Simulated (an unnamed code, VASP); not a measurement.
**Two plane-wave programs on Ir**

INCAR

```
PREC = Accurate
ENCUT = 600
EDIFF = 1E-6
ISMEAR = 0
SIGMA = 0.1
LREAL = F
LASPH = T
NELM = 100
ALGO = Normal
ISIF = 3
LWAVE = F
LCHARG = F
GGA = PS
IBRION = 2
NSW = 90
EDIFFG = -0.04
```

Contents of KPOINTS:

```
Automatic mesh
0
Gamma
  9 9 2
```

File POSCAR:

```
Ir
1.0
    2.7989532549      0.0000000000      0.0000000000
   -1.3994766274      2.4239646228      0.0000000000
    0.0000000000      0.0000000000      9.0271766845
Ir
4
Direct
    0.0000000000      0.0000000000      0.0000000000
    0.0000000000      0.0000000000      0.5000000000
    0.3333333333      0.6666666667      0.7500000000
    0.6666666667      0.3333333333      0.2500000000
```

Input for the unnamed code:

```yaml
crystal:
  lattice:
    - [2.7989532549, 0.0, 0.0]
    - [-1.3994766274, 2.4239646228, 0.0]
    - [0.0, 0.0, 9.0271766845]
  atoms:
    - { symbol: Ir, position: [0.0, 0.0, 0.0] }
    - { symbol: Ir, position: [0.0, 0.0, 0.5] }
    - { symbol: Ir, position: [0.3333333333, 0.6666666667, 0.75] }
    - { symbol: Ir, position: [0.6666666667, 0.3333333333, 0.25] }
basis:
  ecutwfc: 420
kpoints:
  mp_grid: { grid: [9, 9, 2] }
hamiltonian:
  xc: pbesol
scf:
  occupations: { method: gaussian, width: 0.1 }
  lower_state_search: "off"
output:
  forces: true
  stress: true
  eigenvalues: true
relax:
  adjacent_minimum: "off"
  f_tol: 0.04
  max_steps: 70
  cell: { stress_tol: 0.4 }
```

Alike in both runs: task relaxation of cell and atoms; functional PBEsol; k mesh 9 × 9 × 2; occupations gaussian, width 0.1 eV; no spin polarisation.

|  | VASP | unnamed code |
| --- | --- | --- |
| version | VASP 6.6.1 | unnamed code |
| potentials or method | VASP PAW PBE potentials, release 64 (Ir) | scalar-relativistic, plane waves, PAW |
| plane-wave cutoff (eV) | 600 | 420 |
| valence electrons in the cell | 36 | 68 |

The unnamed code gave:

| Quantity | Value |
| --- | --- |
| gap on the k mesh at the Fermi level, each at its own relaxed structure (eV) | none |
| relaxed volume (Å³/atom) | 14.08 |
| relaxed cell length with the largest relative difference (Å) | 2.717 |
| energy change over the relaxation (meV/atom) | -109 |

Q: What did VASP give for the same quantities?

A: gap on the k mesh at the Fermi level, each at its own relaxed structure (eV): none; relaxed volume (Å³/atom): 14.12; relaxed cell length with the largest relative difference (Å): 2.720; energy change over the relaxation (meV/atom): -104.

A gap of «none» marks a metal or a gap that the smearing closes. The two sets of potentials don't hold the same shells in valence.

Caveats: the bands computed are all filled at some k points, so no gap is given; the PAW data sets were made with another functional, which shifts forces and pressure a little (VASP). The runs have no spin-orbit coupling, so splittings on Ir are missing.

Checking the settings:

The output of the VASP run above holds a warning:

```
Your highest band is occupied at some k-points! Unless you are
performing a calculation for an insulator or semiconductor, without
unoccupied bands, you have included TOO FEW BANDS!! Please increase
the parameter NBANDS in file INCAR to ensure that the highest band
is unoccupied at all k-points. It is always recommended to include
a few unoccupied bands to accelerate the convergence of
molecular-dynamics runs (even for insulators or semiconductors),
since the presence of unoccupied bands improves wavefunction
prediction and helps to suppress 'band-crossings'.
```

With 22 bands the highest one wasn't always empty. A run without an empty band can't tell whether further states should be occupied, and if they should, its results are off.

So the calculation was run again with this line in the INCAR, and nothing else changed:

```
NBANDS = 31
```

The warning no longer appears.

|  | first run | second run |
| --- | --- | --- |
| relaxed volume per atom (Å³) | 14.12 | 14.12 |
| relaxed length of the first cell vector (Å) | 2.720 | 2.720 |

Here the values hardly move, which could only be known by checking.

Both runs used VASP 6.6.1, the later one in a build with local bug fixes.
